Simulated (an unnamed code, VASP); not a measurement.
# Cross-check of Ge (Germanium) between VASP and the unnamed code, part 2 of 2

Wanted: the spread between two codes on one cell, functional and k mesh. The cell is taken from a series of runs on this material, whose earlier steps may have relaxed, scaled, displaced or heated it; both programs get it as it stands.

VASP 6.6.1 and the unnamed code.

So far: Set-up; the unnamed code: G0W0 gap, r2SCAN.

## (3) VASP: G0W0 gap, r2SCAN

Level of this step: G0W0 on r2SCAN; plane waves and PAW (Ge_d_GW) (VASP).

The same cell, functional and mesh now go to VASP, with its own data sets.

Lines of VASP's logs that name or quote its potential files are left out.

The run reads the wave functions of an earlier VASP run, which isn't shown here.

INCAR

```
SYSTEM = Ge
PREC = Accurate
ENCUT = 400
ISMEAR = 0
SIGMA = 0.01
LREAL = .FALSE.
METAGGA = R2SCAN
LASPH = .TRUE.
NBANDS = 184
ALGO = EVGW0
NELMGW = 1
ENCUTGW = 140
NOMEGA = 64
PRECFOCK = Fast
NBANDSGW = 24
LWAVE = .FALSE.
LCHARG = .FALSE.
```

POSCAR

```
Ge
1.0
    0.0000000000      2.8289100000      2.7723318000
    2.8289100000      0.0000000000      2.7723318000
    2.8289100000      2.8289100000      0.0000000000
Ge
2
Direct
    0.0000000000      0.0000000000      0.0000000000
    0.2500000000      0.2500000000      0.2500000000
```

KPOINTS

```
Automatic mesh
0
Gamma
6 6 6
0 0 0
```

The projector-augmented-wave data sets are Ge_d_GW (PBE family, release 64).

Command:

```bash
> mpirun -np 8 vasp_std
```

Numbers of over 12 decimals in the logs are rounded to 6 here.

Output:

```text
[banner, memory and clock lines left out]
running    8 mpi-ranks, on    1 nodes
 distrk:  each k-point on    8 cores,    1 groups
 distr:  one band on    1 cores,    8 groups

 POSCAR found type information on POSCAR Ge
 POSCAR found :  1 types and       2 ions
|                                                                             |
|           W    W    AA    RRRRR   N    N  II  N    N   GGGG   !!!           |
|           W    W   A  A   R    R  NN   N  II  NN   N  G    G  !!!           |
|           W    W  A    A  R    R  N N  N  II  N N  N  G       !!!           |
|           W WW W  AAAAAA  RRRRR   N  N N  II  N  N N  G  GGG   !            |
|           WW  WW  A    A  R   R   N   NN  II  N   NN  G    G                |
|           W    W  A    A  R    R  N    N  II  N    N   GGGG   !!!           |
|                                                                             |
|     For optimal performance we recommend to set                             |
|       NCORE = 2 up to number-of-cores-per-socket                            |
|     NCORE specifies how many cores store one orbital (NPAR=cpu/NCORE).      |
|     This setting can greatly improve the performance of VASP for DFT.       |
|     The default, NCORE=1 might be grossly inefficient on modern             |
|     multi-core architectures or massively parallel machines. Do your [...]  |
|     Unfortunately you need to use the default for GW and RPA                |
|     calculations (for HF NCORE is supported but not extensively tested      |
|     yet).                                                                   |
|                                                                             |

|                                                                             |
|               ----> ADVICE to this user running VASP <----                  |
|                                                                             |
|     You enforced a specific xc type in the INCAR file but a different       |
|     [... a line on the potential file left out ...]
|     I HOPE YOU KNOW WHAT YOU ARE DOING!                                     |
|                                                                             |

|                                                                             |
|           W    W    AA    RRRRR   N    N  II  N    N   GGGG   !!!           |
|           W    W   A  A   R    R  NN   N  II  NN   N  G    G  !!!           |
|           W    W  A    A  R    R  N N  N  II  N N  N  G       !!!           |
|           W WW W  AAAAAA  RRRRR   N  N N  II  N  N N  G  GGG   !            |
|           WW  WW  A    A  R   R   N   NN  II  N   NN  G    G                |
|           W    W  A    A  R    R  N    N  II  N    N   GGGG   !!!           |
|                                                                             |
|     The default for ENCUTGWSOFT is different in this version of VASP.       |
|     please manually set ENCUTGWSOFT =140 in the INCAR file.                 |
|                                                                             |

 LDA part: xc-table for (None), standard interpolation
 found WAVECAR, reading the header
 POSCAR, INCAR and KPOINTS ok, starting setup
 FFT: planning ... GRIDC
 FFT: planning ... GRID_SOFT
 FFT: planning ... GRID
 reading WAVECAR
 the WAVECAR file was read successfully
 initial charge from wavefunction

 The Fermi energy was updated, please check that it is located mid-gap
 values below the HOMO (VB) or above the LUMO (CB) will cause erroneous energies
 E-fermi :   3.2233

 calculate exact exchange contribution
 the WAVEDER file was read successfully
|                                                                             |
|           W    W    AA    RRRRR   N    N  II  N    N   GGGG   !!!           |
|           W    W   A  A   R    R  NN   N  II  NN   N  G    G  !!!           |
|           W    W  A    A  R    R  N N  N  II  N N  N  G       !!!           |
|           W WW W  AAAAAA  RRRRR   N  N N  II  N  N N  G  GGG   !            |
|           WW  WW  A    A  R   R   N   NN  II  N   NN  G    G                |
|           W    W  A    A  R    R  N    N  II  N    N   GGGG   !!!           |
|                                                                             |
|     Automatic setting of frequency mesh for GW failed. Frequency mesh       |
|     properly not suitable for determining QP energies. Consider             |
|     increasing number of kpoints.                                           |
|                                                                             |

energies w=
    0.000    0.000    0.290    0.000    0.579    0.000    0.867    0.000
    1.152    0.000    1.436    0.000    1.716    0.000    1.993    0.000
    2.267    0.000    2.536    0.000    2.802    0.000    3.064    0.000
    3.323    0.000    3.578    0.000    3.830    0.000    4.079    0.000
    4.325    0.000    4.569    0.000    4.812    0.000    5.053    0.000
    5.294    0.000    5.534    0.000    5.775    0.000    6.016    0.000
    6.259    0.000    6.504    0.000    6.752    0.000    7.004    0.000
    7.260    0.000    7.522    0.000    7.790    0.000    8.065    0.000
[...]
|.........|.........|.........|.........|.........|.........|.........|.........
 performed       3663000 updates of chi_q(r,r)
 total number of BLAS operations        818.06 Gflops
[... 18 lines left out ...]
 performed      14295000 updates of chi_q(r,r)
 total number of BLAS operations       3131.60 Gflops
NQ=   8   -0.3333    0.1667    0.0000,
|.........|.........|.........|.........|.........|.........|.........|.........
 performed      16665000 updates of chi_q(r,r)
 total number of BLAS operations       3629.32 Gflops
NQ=   9   -0.1667    0.1667    0.0000,
|.........|.........|.........|.........|.........|.........|.........|.........
 performed      18647000 updates of chi_q(r,r)
 total number of BLAS operations       4035.23 Gflops
NQ=  10    0.3333    0.3333    0.0000,
|.........|.........|.........|.........|.........|.........|.........|.........
 performed      20187000 updates of chi_q(r,r)
 total number of BLAS operations       4391.38 Gflops
NQ=  11    0.5000    0.3333    0.0000,
|.........|.........|.........|.........|.........|.........|.........|.........
 performed      22557000 updates of chi_q(r,r)
 total number of BLAS operations       4939.47 Gflops
NQ=  12   -0.3333    0.3333    0.0000,
|.........|.........|.........|.........|.........|.........|.........|.........
 performed      24539000 updates of chi_q(r,r)
 total number of BLAS operations       5408.55 Gflops
NQ=  13    0.5000    0.5000    0.0000,
|.........|.........|.........|.........|.........|.........|.........|.........
 performed      25832000 updates of chi_q(r,r)
 total number of BLAS operations       5693.62 Gflops
NQ=  14    0.1667    0.0000    0.1667,
|.........|.........|.........|.........|.........|.........|.........|.........
 performed      27805000 updates of chi_q(r,r)
 total number of BLAS operations       6133.86 Gflops
NQ=  15    0.3333    0.0000    0.1667,
|.........|.........|.........|.........|.........|.........|.........|.........
 performed      30740000 updates of chi_q(r,r)
 total number of BLAS operations       6765.57 Gflops
NQ=  16    0.5000   -0.0000    0.1667,
|.........|.........|.........|.........|.........|.........|.........|.........
 performed      33675000 updates of chi_q(r,r)
 total number of BLAS operations       7405.00 Gflops
NQ=  17   -0.3333   -0.0000    0.1667,
|.........|.........|.........|.........|.........|.........|.........|.........
 performed      36610000 updates of chi_q(r,r)
 total number of BLAS operations       8052.21 Gflops
NQ=  18   -0.1667   -0.0000    0.1667,
|.........|.........|.........|.........|.........|.........|.........|.........
 performed      39192000 updates of chi_q(r,r)
 total number of BLAS operations       8594.43 Gflops
NQ=  19    0.5000    0.3333    0.1667,
|.........|.........|.........|.........|.........|.........|.........|.........
 performed      41774000 updates of chi_q(r,r)
 total number of BLAS operations       9170.63 Gflops
NQ=  20   -0.3333    0.3333    0.1667,
|.........|.........|.........|.........|.........|.........|.........|.........
 performed      44709000 updates of chi_q(r,r)
 total number of BLAS operations       9825.66 Gflops
NQ=  21   -0.1667    0.3333    0.1667,
|.........|.........|.........|.........|.........|.........|.........|.........
 performed      47079000 updates of chi_q(r,r)
 total number of BLAS operations      10341.99 Gflops
NQ=  22   -0.3333    0.5000    0.1667,
|.........|.........|.........|.........|.........|.........|.........|.........
 performed      49052000 updates of chi_q(r,r)
 total number of BLAS operations      10787.51 Gflops
NQ=  23    0.3333    0.0000    0.3333,
|.........|.........|.........|.........|.........|.........|.........|.........
 performed      51025000 updates of chi_q(r,r)
 total number of BLAS operations      11222.50 Gflops
NQ=  24    0.5000   -0.0000    0.3333,
|.........|.........|.........|.........|.........|.........|.........|.........
 performed      53960000 updates of chi_q(r,r)
 total number of BLAS operations      11901.27 Gflops
NQ=  25   -0.3333    0.0000    0.3333,
|.........|.........|.........|.........|.........|.........|.........|.........
 performed      56542000 updates of chi_q(r,r)
 total number of BLAS operations      12505.41 Gflops
NQ=  26    0.5000    0.1667    0.3333,
|.........|.........|.........|.........|.........|.........|.........|.........
 performed      59124000 updates of chi_q(r,r)
 total number of BLAS operations      13081.62 Gflops
NQ=  27   -0.3333    0.1667    0.3333,
|.........|.........|.........|.........|.........|.........|.........|.........
 performed      61706000 updates of chi_q(r,r)
 total number of BLAS operations      13678.72 Gflops
NQ=  28   -0.1667    0.5000    0.3333,
|.........|.........|.........|.........|.........|.........|.........|.........
 performed      63679000 updates of chi_q(r,r)
 total number of BLAS operations      14124.24 Gflops
NQ=  29    0.5000    0.0000    0.5000,
|.........|.........|.........|.........|.........|.........|.........|.........
 performed      65219000 updates of chi_q(r,r)
 total number of BLAS operations      14497.35 Gflops
NQ=  30   -0.3333    0.1667    0.5000,
|.........|.........|.........|.........|.........|.........|.........|.........
 performed      67077000 updates of chi_q(r,r)
 total number of BLAS operations      14927.00 Gflops
 resolving degeneracies of screened two electron integrals

 calculate QP shifts <psi_nk| G(iteration)W_0 |psi_nk>: iteration 1
 entering main loop
```

Hardware: 8 MPI ranks of AMD EPYC 9R45 (Zen 5), shared host.

OUTCAR, selected parts (step 3):

```text
ion  position               nearest neighbor table
   1  0.000  0.000  0.000-   2 2.43   2 2.43   2 2.43   2 2.43
   2  0.250  0.250  0.250-   1 2.43   1 2.43   1 2.43   1 2.43

  LATTYP: Found a body centered tetragonal cell.
 ALAT       =     4.0006828887
 C/A-ratio  =     1.3859292911

 Subroutine GETGRP returns: Found 16 space group operations
 (whereof  8 operations were pure point group operations)

The static configuration has the point symmetry D_2d.
 The point group associated with its full space group is D_4h.

 Found     30 irreducible k-points:

   k-points           NKPTS =     30   k-points in BZ     NKDIM =    216   number of bands    NBANDS=    184

   dimension x,y,z NGX =    28 NGY =   28 NGZ =   28
   dimension x,y,z NGXF=    56 NGYF=   56 NGZF=   56

   ENCUT  =  400.0 eV  29.40 Ry    5.42 a.u.   6.46  6.46  6.52*2*pi/ulx,y,z

   NELECT =      28.0000    total number of electrons

  energy-cutoff  :      400.00
  volume of cell :       44.37
      direct lattice vectors                 reciprocal lattice vectors
     0.000000000  2.828910000  2.772331800    -0.176746521  0.176746521  0.180353593
     2.828910000  0.000000000  2.772331800     0.176746521 -0.176746521  0.180353593
     2.828910000  2.828910000  0.000000000     0.176746521  0.176746521 -0.180353593

 k-points in reciprocal lattice and weights: Automatic mesh
   0.00000000  0.00000000  0.00000000       0.005
   0.16666667  0.00000000  0.00000000       0.037
   0.33333333  0.00000000  0.00000000       0.037
   0.50000000 -0.00000000  0.00000000       0.019
   0.16666667  0.16666667  0.00000000       0.009
   0.33333333  0.16666667  0.00000000       0.037
   0.50000000  0.16666667  0.00000000       0.037
  -0.33333333  0.16666667  0.00000000       0.037
  -0.16666667  0.16666667  0.00000000       0.019
[...]
0.50000000  0.00000000  0.50000000       0.009
  -0.33333333  0.16666667  0.50000000       0.019

 E-fermi :   3.2233

 QP shifts <psi_nk| G(iteration)W_0 |psi_nk>: iteration 1
 for sc-GW calculations column KS-energies equals QP-energies in previous step
 and V_xc(KS)=  KS-energies - (<T + V_ion + V_H > + <T+V_H+V_ion>^1  + <V_x>^1)
 k-point   1 :       0.0000    0.0000    0.0000
  band No.  KS-energies  QP-energies   sigma(KS)   V_xc(KS)     V^pw_x(r,r')   Z            occupation Imag(sigma)
    ...
     11     -10.5684     -10.5546     -11.8898     -11.9108     -17.9959       0.6586       2.0000       0.9445
     12       2.8543       2.5505     -12.6331     -12.2427     -13.1522       0.7781       2.0000       0.0688
     13       2.8543       2.5505     -12.6331     -12.2427     -13.1522       0.7781       2.0000       0.0688
     14       3.0195       2.7122     -12.5960     -12.2014     -13.0753       0.7786       2.0000       0.0674
     15       3.5293       3.9534     -11.9719     -12.5178      -8.3166       0.7767       0.0000      -0.0357
     16       5.5577       5.6844     -10.5424     -10.7073      -6.5359       0.7684       0.0000      -0.0781
     17       5.6699       5.7854     -10.5369     -10.6871      -6.5101       0.7690       0.0000      -0.0781
     18       5.6699       5.7854     -10.5369     -10.6871      -6.5101       0.7690       0.0000      -0.0781
    ...

 k-point   2 :       0.1667    0.0000    0.0000
  band No.  KS-energies  QP-energies   sigma(KS)   V_xc(KS)     V^pw_x(r,r')   Z            occupation Imag(sigma)
    ...
     11     -10.2082     -10.2062     -11.9368     -11.9398     -17.8960       0.6636       2.0000       0.9153
     12      -0.2929      -0.4795     -12.2952     -12.0474     -13.7094       0.7529       2.0000       0.1070
     13       2.2761       1.9817     -12.3776     -11.9976     -13.0215       0.7746       2.0000       0.0692
     14       2.4074       2.1142     -12.3554     -11.9770     -12.9624       0.7748       2.0000       0.0684
     15       4.2281       4.4492     -10.9880     -11.2724      -7.2681       0.7774       0.0000      -0.0561
     16       6.3575       6.4588     -10.7582     -10.8909      -6.5401       0.7635       0.0000      -0.0886
     17       6.4020       6.4955     -10.7242     -10.8464      -6.4978       0.7644       0.0000      -0.0888
     18       7.5408       7.6046     -11.1465     -11.2303      -6.6197       0.7614       0.0000      -0.1085
    ...

 k-point   3 :       0.3333    0.0000    0.0000
  band No.  KS-energies  QP-energies   sigma(KS)   V_xc(KS)     V^pw_x(r,r')   Z            occupation Imag(sigma)
    ...
     11      -9.2072      -9.2324     -12.1020     -12.0648     -17.6506       0.6785       2.0000       0.8244
     12      -3.4409      -3.6187     -11.9643     -11.7188     -14.9769       0.7240       2.0000       0.2756
     13       1.5547       1.2531     -12.2511     -11.8581     -13.1890       0.7673       2.0000       0.0773
     14       1.7266       1.4267     -12.2474     -11.8569     -13.1428       0.7679       2.0000       0.0760
     15       3.6586       3.8331     -10.7545     -10.9779      -7.1606       0.7813       0.0000      -0.0573
     16       6.9158       6.9596     -10.3847     -10.4420      -5.9655       0.7639       0.0000      -0.1066
     17       7.0045       7.0613     -10.4635     -10.5381      -6.0009       0.7616       0.0000      -0.1101
     18      10.5512      10.3604      -9.9007      -9.6473      -4.3767       0.7529       0.0000      -0.2767
    ...

 k-point   4 :       0.5000   -0.0000    0.0000
  band No.  KS-energies  QP-energies   sigma(KS)   V_xc(KS)     V^pw_x(r,r')   Z            occupation Imag(sigma)
    ...
     11      -8.3192      -8.3602     -12.3621     -12.3028     -17.5403       0.6914       2.0000       0.7291
     12      -5.0719      -5.2279     -11.6333     -11.4152     -15.4167       0.7153       2.0000       0.4331
     13       1.2868       0.9816     -12.2278     -11.8290     -13.2830       0.7652       2.0000       0.0804
     14       1.4770       1.1733     -12.2329     -11.8365     -13.2433       0.7664       2.0000       0.0790
     15       3.4271       3.5930     -10.7449     -10.9570      -7.2058       0.7824       0.0000      -0.0570
     16       6.8625       6.8802     -10.1486     -10.1717      -5.7532       0.7661       0.0000      -0.1087
     17       6.9998       7.0298     -10.2125     -10.2517      -5.7605       0.7644       0.0000      -0.1133
     18      10.5805      10.1100      -7.8284      -7.2137      -2.5118       0.7654       0.0000      -0.2649
    ...

[... 4 further parts left out ...]
```

## (4) Side by side

Known differences besides the potentials themselves: VASP keeps PBE cores, the unnamed code makes them for the functional; fixed occupations in the unnamed code, narrow Gaussian smearing in VASP; the cutoff is 500 eV in the unnamed code and 400 eV in VASP; the unnamed code integrates over frequency by contour deformation, VASP on a grid of NOMEGA points; the unnamed code's G0W0 levels solve the quasiparticle equation, VASP's are linearised. Total energies have different zeros and are not compared.

Compared:

```csv
quantity,unnamed code,VASP,difference
G0W0 gap on the mesh (eV),0.75,0.87,-0.12
Kohn-Sham gap under it (eV),0.42,0.41,+0.01
```

VASP's log warns that its frequency grid doesn't suit quasiparticle energies on this mesh.

## (5) Outcome

```
difference in G0W0 gap on the mesh (G0W0 gap, r2SCAN) : -0.12 eV
```

The difference in G0W0 gap on the mesh is -0.12 eV (G0W0 gap, r2SCAN). Such differences can come from data sets, numerical settings and the points named under the comparisons, not from the functional's error against experiment.

## Rerun on a finer frequency grid

The log of VASP's run of step 3 flags a fault:

```text
 -----------------------------------------------------------------------------
|                                                                             |
|           W    W    AA    RRRRR   N    N  II  N    N   GGGG   !!!           |
|           W    W   A  A   R    R  NN   N  II  NN   N  G    G  !!!           |
|           W    W  A    A  R    R  N N  N  II  N N  N  G       !!!           |
|           W WW W  AAAAAA  RRRRR   N  N N  II  N  N N  G  GGG   !            |
|           WW  WW  A    A  R   R   N   NN  II  N   NN  G    G                |
|           W    W  A    A  R    R  N    N  II  N    N   GGGG   !!!           |
|                                                                             |
|     Automatic setting of frequency mesh for GW failed. Frequency mesh       |
|     properly not suitable for determining QP energies. Consider             |
|     increasing number of kpoints.                                           |
|                                                                             |
 -----------------------------------------------------------------------------
```

The input set NOMEGA = 64 and nothing else about the grid, which reaches 188 eV with a spacing of 0.37 eV near 10 eV. Its first step, 0.29 eV, is too large beside a starting gap of 0.41 eV. The warning suggests more k points, but the grid itself can be refined on the same mesh. A coarse grid also brings a wide broadening, because the default CSHIFT goes as OMEGAMAX/NOMEGA, and that shifts the quasiparticle levels.

The rerun takes more frequencies, sets the end of the grid's dense part (OMEGAMAX), and fixes CSHIFT so that grid and broadening can be tested one at a time. After a fresh ground state and empty bands, the GW step runs with these changes:

```diff
-NOMEGA = 64
+NOMEGA = 384
+MAXMEM = 1400
+OMEGAMAX = 30
+CSHIFT = 0.2
```

MAXMEM only caps each rank's memory. All runs of the test:

| run | NOMEGA | OMEGAMAX (eV) | CSHIFT (eV) | spacing near 10 eV (eV) | grid warning | gap (eV) |
| --- | --- | --- | --- | --- | --- | --- |
| first run | 64 | default | default | 0.37 | yes | 0.870 |
| the same again | 64 | default | default | 0.37 | yes | 0.870 |
| test | 192 | 30 | 0.4 | 0.14 | no | 0.874 |
| test | 192 | 30 | 0.2 | 0.14 | no | 0.853 |
| rerun | 384 | 30 | 0.2 | 0.15 | no | 0.852 |

Doubling the grid from 192 to 384 points moves the gap by 2 meV, and the warning is gone. By the logs the larger grid is no finer near 10 eV, so it doesn't test the spacing there. Halving the broadening from 0.4 to 0.2 eV moves it by 21 meV. Apart from that spacing, that leaves about 0.02 eV of doubt from the frequency integration. Differences are taken before rounding. The first run was on 8 MPI ranks of AMD EPYC 9R45 (Zen 5), shared host. The new runs used another build of VASP 6.6.1, on 8 MPI ranks of AMD EPYC (Zen 4) in a virtual machine, shared host.

The gap goes from 0.870 to 0.852 eV. So the coarse grid happened to matter little here, which only the rerun could show. The reruns keep the bands, response cutoff and k mesh of the first, so they say nothing about convergence in those.

Beside the unnamed code, whose run is unchanged:

| quantity (eV) | unnamed code | VASP, first | VASP, rerun | difference, first | difference, rerun |
| --- | --- | --- | --- | --- | --- |
| G0W0 gap | 0.75 | 0.87 | 0.85 | -0.12 | -0.10 |

The two programs' G0W0 gaps were 0.12 eV apart, and now are 0.10 eV apart. Mending VASP's frequency grid hardly changes that.

[Lines on the potential files, build, host, timing and source positions are cut from VASP's logs without a mark.]

[Logs are printed without paths, hosts, clocks, repeated set-up lines and the standing remarks that a program may print on its own settings, such as how far it seeks lower states.]

[Hosts, paths, dates, database ids (printed as entryN), source tags and the programs' standing remarks are cut or masked in the printed files.]
